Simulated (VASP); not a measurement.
The system is SiB5C.

```
Si B C
1.0
     3.22917    0.00000    0.00000
     0.00000    3.22917    0.00000
     0.00000    0.00000    5.82136
Si B C
1 5 1
Cartesian
  0.0000 0.0000 2.9107
  0.0000 1.6146 1.7635
  0.0000 1.6146 4.0579
  1.6146 0.0000 1.7635
  1.6146 0.0000 4.0579
  0.0000 0.0000 0.0000
  1.6146 1.6146 0.0000
```

The cell was generated, and may not be a known phase.

* Program: VASP 6.6.1
* Task: relaxation of cell and atoms
* Functional: PBE
* Potentials or basis: VASP PAW PBE potentials, release 64 (Si, B, C)
* Cutoff: 600 eV
* k mesh: 5 × 5 × 3
* Occupations: gaussian, width 0.2 eV
* Spin: no spin polarisation

At the start: pressure -5.0 GPa; volume 8.67 Å³/atom.

Problem. Where does the relaxation end?

Solution. Over 17 steps the energy falls by 617.5 meV/atom and the volume is 7.41 Å³/atom (-14.6 %); space group P4/mmm (No. 123, to 0.1 Å) before and after.

Step by step:
```tsv
step	energy change (eV)	largest force (eV/Å)	pressure (GPa)	volume (Å³)
1	0.0000	2.3338	-4.98	60.70
2	-1.5702	1.6426	-8.21	58.25
3	-3.0847	1.3970	7.22	50.11
4	-3.5620	0.8241	11.32	50.96
5	-3.6824	0.8814	8.51	50.87
6	-3.7052	0.9275	7.68	50.81
7	-3.8701	0.5727	-9.03	54.62
8	-3.8767	0.6178	-6.53	53.93
9	-4.1035	0.5016	-4.26	52.78
10	-4.2808	0.0760	7.01	50.47
11	-4.2915	0.1572	2.86	51.09
12	-4.2944	0.0900	4.02	50.90
13	-4.2495	0.4197	-0.86	52.42
14	-4.3194	0.0802	1.63	51.49
15	-4.3194	0.0752	1.69	51.47
16	-4.3193	0.0490	-2.02	52.24
17	-4.3227	0.0116	-0.18	51.85
```

Final structure:
```yaml
crystal:
  lattice:
    - [2.67599, 0.00000, 0.00000]
    - [0.00000, 2.67599, 0.00000]
    - [0.00000, 0.00000, 7.24065]
  atoms:
    - { symbol: Si, position: [0.00000, 0.00000, 0.50000] }
    - { symbol: B, position: [0.00000, 0.50000, 0.26633] }
    - { symbol: B, position: [0.00000, 0.50000, 0.73367] }
    - { symbol: B, position: [0.50000, 0.00000, 0.26633] }
    - { symbol: B, position: [0.50000, 0.00000, 0.73367] }
    - { symbol: B, position: [0.00000, 0.00000, 0.00000] }
    - { symbol: C, position: [0.50000, 0.50000, 0.00000] }
```

Caveat: the k points lie up to 0.47 Å⁻¹ apart in the final cell, too coarse for converged energies and pressures of a metal; the highest band isn't always empty, so the run may have too few bands; a cell axis changed by over 15 % at a fixed basis, so the end point is rough; an odd number of electrons without spin polarisation forces a metal; a magnetic or distorted state may lie lower.

Time and hardware: the PBE cell relaxation behind this (7 atoms in its input) took 4.1 min on one MPI rank of Intel Xeon 8481C. Command: `mpirun -np 1 vasp_std > vasp.out`. The host was shared with other jobs, which can slow a run.

Follow-up:

The output of the VASP run above holds a warning:

```
Your highest band is occupied at some k-points! Unless you are
performing a calculation for an insulator or semiconductor, without
unoccupied bands, you have included TOO FEW BANDS!! Please increase
the parameter NBANDS in file INCAR to ensure that the highest band
is unoccupied at all k-points. It is always recommended to include
a few unoccupied bands to accelerate the convergence of
molecular-dynamics runs (even for insulators or semiconductors),
since the presence of unoccupied bands improves wavefunction
prediction and helps to suppress 'band-crossings'.
```

With 15 bands the highest one wasn't always empty. A run without an empty band can't tell whether further states should be occupied, and if they should, its results are off.

So the calculation was run again with this line in the INCAR, all else as before:

```
NBANDS = 21
```

The warning no longer appears.

|  | first run | second run |
| --- | --- | --- |
| relaxed volume per atom (Å³) | 7.41 | 7.41 |
| relaxed length of the first cell vector (Å) | 2.676 | 2.676 |
| relaxed length of the third cell vector (Å) | 7.241 | 7.241 |

Here the values hardly move, which could only be known by checking.

Both runs used VASP 6.6.1, the later one in a build with local bug fixes. The second took 145 s on one core of an Intel Xeon 6975P-C, on a shared host.
